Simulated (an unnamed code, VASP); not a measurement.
# AgIr2 (Ir-Ag-Ir stack, (111) layers) in two plane-wave programs, part 2 of 2

Aim: how closely do two programs agree when they are given the same cell, functional and k mesh? Of the first pair: The structure shown is the start of the unnamed-code relaxation below; VASP solves that cell, so the two are compared at the walk's first step.

VASP 6.6.1 and the unnamed code.

So far. Step 3 (VASP: single point, PBEsol, start cell, pair 1): The run ends at a pressure of -6.60 GPa, with forces up to 0.59 eV/Å.

### Step 6. VASP: single point, PBEsol, relaxed cell, pair 2

Level of this step: PBEsol; plane waves and PAW (Ir, Ag) (VASP).

The same cell, functional, mesh and smearing now go to VASP, with its own data sets.

The input, INCAR:

```
SYSTEM = AgIr2
PREC = Accurate
ENCUT = 400
EDIFF = 1E-06
NELM = 120
ISMEAR = 0
SIGMA = 0.1
LREAL = .FALSE.
ALGO = Normal
GGA = PS
NBANDS = 20
LASPH = .TRUE.
LORBIT = 11
LWAVE = .FALSE.
LCHARG = .FALSE.
ISIF = 2
LDIPOL = .TRUE.
IDIPOL = 3
DIPOL = 0.5 0.5 0.236
LVHAR = .TRUE.
GGA_COMPAT = .FALSE.
NELMDL = -8
KPAR = 2
```

The input, POSCAR:

```
AgIr2
1.0
    2.6270042695     -0.0000026222      0.0000000000
   -1.3134998639      2.2750537443      0.0000000000
    0.0000000000      0.0000000000     33.2454533171
Ir Ag
2 1
Direct
    0.0000000000      0.0000000000      0.1626794302
    0.6666666667      0.3333333333      0.3102492993
    0.3333333333      0.6666666667      0.2364643648
```

The input, KPOINTS:

```
Automatic mesh
0
Gamma
12 12 1
0 0 0
```

Potentials, in the order of the species: Ir and Ag (PBE family, release 64).

Started as:

```
$ mpirun -np 2 vasp_std
```

Some long numbers in the logs are rounded to 6 decimals here.

Output:

```text
[banner, memory and clock lines left out]
running    2 mpi-ranks, on    1 nodes
[...]
[... a notice as in an earlier step ...]

 LDA part: xc-table for (Slater+PW92), standard interpolation
 POSCAR, INCAR and KPOINTS ok, starting setup
[...]
entering main loop
       N       E                     dE             d eps       ncg     rms          rms(c)
DAV:   1     0.203532055365E+03    0.20353E+03   -0.96957E+03   760   0.917E+02
DAV:   2    -0.954453702281E+01   -0.21308E+03   -0.19881E+03   968   0.291E+02
DAV:   3    -0.212984835339E+02   -0.11754E+02   -0.10735E+02   924   0.660E+01
DAV:   4    -0.217129544066E+02   -0.41447E+00   -0.38208E+00   948   0.119E+01
[...]
DAV:  21    -0.202593068495E+02   -0.23039E-05   -0.59194E-08   528   0.150E-03    0.582E-04
DAV:  22    -0.202593097696E+02   -0.29202E-05   -0.10389E-07   540   0.828E-04    0.397E-04
DAV:  23    -0.202593107082E+02   -0.93854E-06   -0.32964E-08   524   0.103E-03
   1 F= -.20259311E+02 E0= -.20247502E+02  d E =-.236170E-01
```

Parts of OUTCAR (step 6):

```text
  Total        0.0525138      0.0525138     -0.0638681     -0.0000000      0.0000000     -0.0000000
  in kB        0.4234476      0.4234476     -0.5150032     -0.0000000      0.0000000     -0.0000000
  external PRESSURE =       0.1106307 kB  Pullay stress =       0.0000000 kB

 POSITION                                       TOTAL-FORCE (eV/Angst)
 -----------------------------------------------------------------------------------
      0.00000      0.00000      5.40835        -0.000000     -0.000000      0.002816
      1.31350      0.75835     10.31438         0.000000      0.000000     -0.002816
      0.00000      1.51670      7.86137        -0.000000      0.000000      0.000000
 -----------------------------------------------------------------------------------
    total drift:                                0.000000     -0.000000      0.000114

  FREE ENERGIE OF THE ION-ELECTRON SYSTEM (eV)
  ---------------------------------------------------
  free  energy   TOTEN  =       -20.2593107082 eV

  energy  without entropy=      -20.2356936791  energy(sigma->0) =      -20.24750219

[... 1 part as in an earlier step ...]

[... 2 further parts left out ...]
[key lines of the parts left out:]
E-fermi :  -2.6828
```

The run ends at a pressure of 0.01 GPa, with forces up to 0.0028 eV/Å.

### Step 7. Comparison

What differs besides the data sets and the points named for the pairs above, as far as they apply: the data sets hold 53 valence electrons in the unnamed code (on its PAW soft_1 files) and 29 in VASP. Total energies have different zeros and are not compared.

The largest component of a force difference here is 3 meV/Å. Where the cell holds vacuum, a pressure given here is an average over it and none of the material.

### Step 8. The unnamed code: relaxation, PBEsol

This run makes the geometry at which the two programs are then compared.

The structure compared here is the end of the unnamed-code relaxation.

The input, input.yaml:

```yaml
crystal:
  lattice:
    - [2.6270042695, -2.6222e-06, 0.0]
    - [-1.3134998639, 2.2750537443, 0.0]
    - [0.0, 0.0, 33.2454533171]
  atoms:
    - { symbol: Ir, position: [0.0, 0.0, 0.1626794302] }
    - { symbol: Ag, position: [0.3333333333, 0.6666666667, 0.2364643648] }
    - { symbol: Ir, position: [0.6666666667, 0.3333333333, 0.3102492993] }
  periodic: [true, true, false]
kpoints:
  mp_grid: { grid: [12, 12, 1] }
hamiltonian:
  xc: pbesol
  pseudopotentials: { kind: paw, paw: { folder: soft_1 }, xc_functional: pbe }
scf:
  occupations: { method: methfessel_paxton, width: 0.2 }
output:
  forces: true
  stress: true
  eigenvalues: true
relax:
  adjacent_minimum: "off"
  f_tol: 0.001
  max_steps: 60
  cell: { stress_2d_tol: 0.002 }
```

Started as:

```
$ dft run input.yaml --threads 4 --pin off --max-ram 12288MiB --backend cpu --events-out ev --progress --plain --runs-dir out
```

Output:

```text
[...]
Crystal: 3 atoms, lattice volume = 198.694 Å³
Basis set: ecut = 420 eV, 3969 PW (Γ), exchange–correlation on 36×36×450 points (8 copies of the dense FFT grid, shifted against one another)
Bands: 32, of which v1, the nominal top of the filled ones, is band 27 counted from 1 (26 counted from 0)
Symmetry: 12 space group operations
[...]
k-points: 19 of 144
[...]
--- Relaxed structure (5 steps of the walk, 5 accepted, 1 SCFs on fresh bases) ---
[...]
cell:  # Å, volume = 198.6279 Å³
    - [2.626568, -2.621740363672702e-6, 0]
    - [-1.313282, 2.274676, 0]
    - [0, 0, 33.2454533171]
  atoms:
    - { symbol: Ir, position: [0, 0, 0.162645] }
    - { symbol: Ag, position: [0.333333, 0.666667, 0.236464] }
    - { symbol: Ir, position: [0.666667, 0.333333, 0.310284] }
[key lines of the parts left out:]
SCF converged after 11 iterations
Free energy (F): -31120.461418 eV
Fermi energy:    -6.096976 eV
P = ½ c Tr σ = 0.0001 N/m
```

Elapsed: 16 s, on 4 threads of Arm Neoverse V1, shared host; peak memory 0.57 GiB.

### Step 9. VASP: single point, PBEsol, relaxed cell, pair 3

The same cell, functional, mesh and smearing now go to VASP, with its own data sets.

Changes to INCAR since step 6:

```diff
@@ -5,4 +5,4 @@
 NELM = 120
-ISMEAR = 0
-SIGMA = 0.1
+ISMEAR = 1
+SIGMA = 0.2
 LREAL = .FALSE.
```

The input, POSCAR:

```
AgIr2
1.0
    2.6265679725     -0.0000026217      0.0000000000
   -1.3132817157      2.2746758998      0.0000000000
    0.0000000000      0.0000000000     33.2454533171
Ir Ag
2 1
Direct
    0.0000000000      0.0000000000      0.1626451089
    0.6666666667      0.3333333333      0.3102836206
    0.3333333333      0.6666666667      0.2364643648
```

KPOINTS is that of step 6.

Started as:

```
$ mpirun -np 2 vasp_std
```

Output:

```text
[... set-up lines as in an earlier step ...]
 entering main loop
       N       E                     dE             d eps       ncg     rms          rms(c)
DAV:   1     0.202848073047E+03    0.20285E+03   -0.96293E+03   776   0.916E+02
DAV:   2    -0.893486685020E+01   -0.21178E+03   -0.19877E+03   952   0.288E+02
DAV:   3    -0.212514517295E+02   -0.12317E+02   -0.11340E+02   908   0.681E+01
DAV:   4    -0.217094309539E+02   -0.45798E+00   -0.43789E+00   940   0.131E+01
[...]
DAV:  21    -0.202490288370E+02   -0.20026E-05   -0.49742E-08   532   0.144E-03    0.533E-04
DAV:  22    -0.202490317054E+02   -0.28684E-05   -0.85907E-08   536   0.775E-04    0.383E-04
DAV:  23    -0.202490326789E+02   -0.97345E-06   -0.42127E-08   524   0.109E-03
   1 F= -.20249033E+02 E0= -.20247802E+02  d E =-.369133E-02
```

From OUTCAR (step 9):

```text
  Total        0.0526662      0.0526662     -0.0611600      0.0000000     -0.0000000     -0.0000000
  in kB        0.4248177      0.4248177     -0.4933303      0.0000000     -0.0000000     -0.0000000
  external PRESSURE =       0.1187684 kB  Pullay stress =       0.0000000 kB

 POSITION                                       TOTAL-FORCE (eV/Angst)
 -----------------------------------------------------------------------------------
      0.00000      0.00000      5.40721        -0.000000     -0.000000      0.002292
      1.31328      0.75822     10.31552        -0.000000      0.000000     -0.002292
      0.00000      1.51645      7.86137         0.000000     -0.000000      0.000000
 -----------------------------------------------------------------------------------
    total drift:                                0.000000     -0.000000      0.000117

  FREE ENERGIE OF THE ION-ELECTRON SYSTEM (eV)
  ---------------------------------------------------
  free  energy   TOTEN  =       -20.2490326789 eV

  energy  without entropy=      -20.2453413512  energy(sigma->0) =      -20.24780224

[... 1 part as in an earlier step ...]

[... 2 further parts left out ...]
[key lines of the parts left out:]
E-fermi :  -2.6720
```

The run ends at a pressure of 0.01 GPa, with forces up to 0.0023 eV/Å.

### Step 10. Comparison

What differs besides the data sets and the points named for the pairs above, as far as they apply: the data sets hold 53 valence electrons in the unnamed code (on its PAW soft_1 files) and 29 in VASP. Total energies have different zeros and are not compared.

The largest component of a force difference here is 2 meV/Å. Where the cell holds vacuum, a pressure given here is an average over it and none of the material.

### Step 11. Outcome

| Item | Value |
| --- | --- |
| r.m.s. force difference (single point, PBEsol, start cell, pair 1) | 0.85 % of the r.m.s. force |
| r.m.s. force difference (single point, PBEsol, relaxed cell, pair 2) | 1.3 meV/Å |
| r.m.s. force difference (single point, PBEsol, relaxed cell, pair 3) | 1.1 meV/Å |

**Reading.** The r.m.s. force difference is 0.85 % of the r.m.s. force (single point, PBEsol, start cell, pair 1), within the 3 % picked in this series as the mark of a large difference. The data sets hold unlike numbers of valence electrons (53 in the unnamed code and 29 in VASP), so part of the differences may come from the potentials. Such differences can come from data sets, numerical settings and the points named under the comparisons, not from the functional's error against experiment.

[Lines on the potential files, build, host, timing and source positions are cut from VASP's logs without a mark.]

[Logs are printed without paths, hosts, clocks, repeated set-up lines and the standing remarks that a program may print on its own settings, such as how far it seeks lower states.]

[Hosts, paths, dates, database ids (printed as entryN), source tags and the programs' standing remarks are cut or masked in the printed files.]
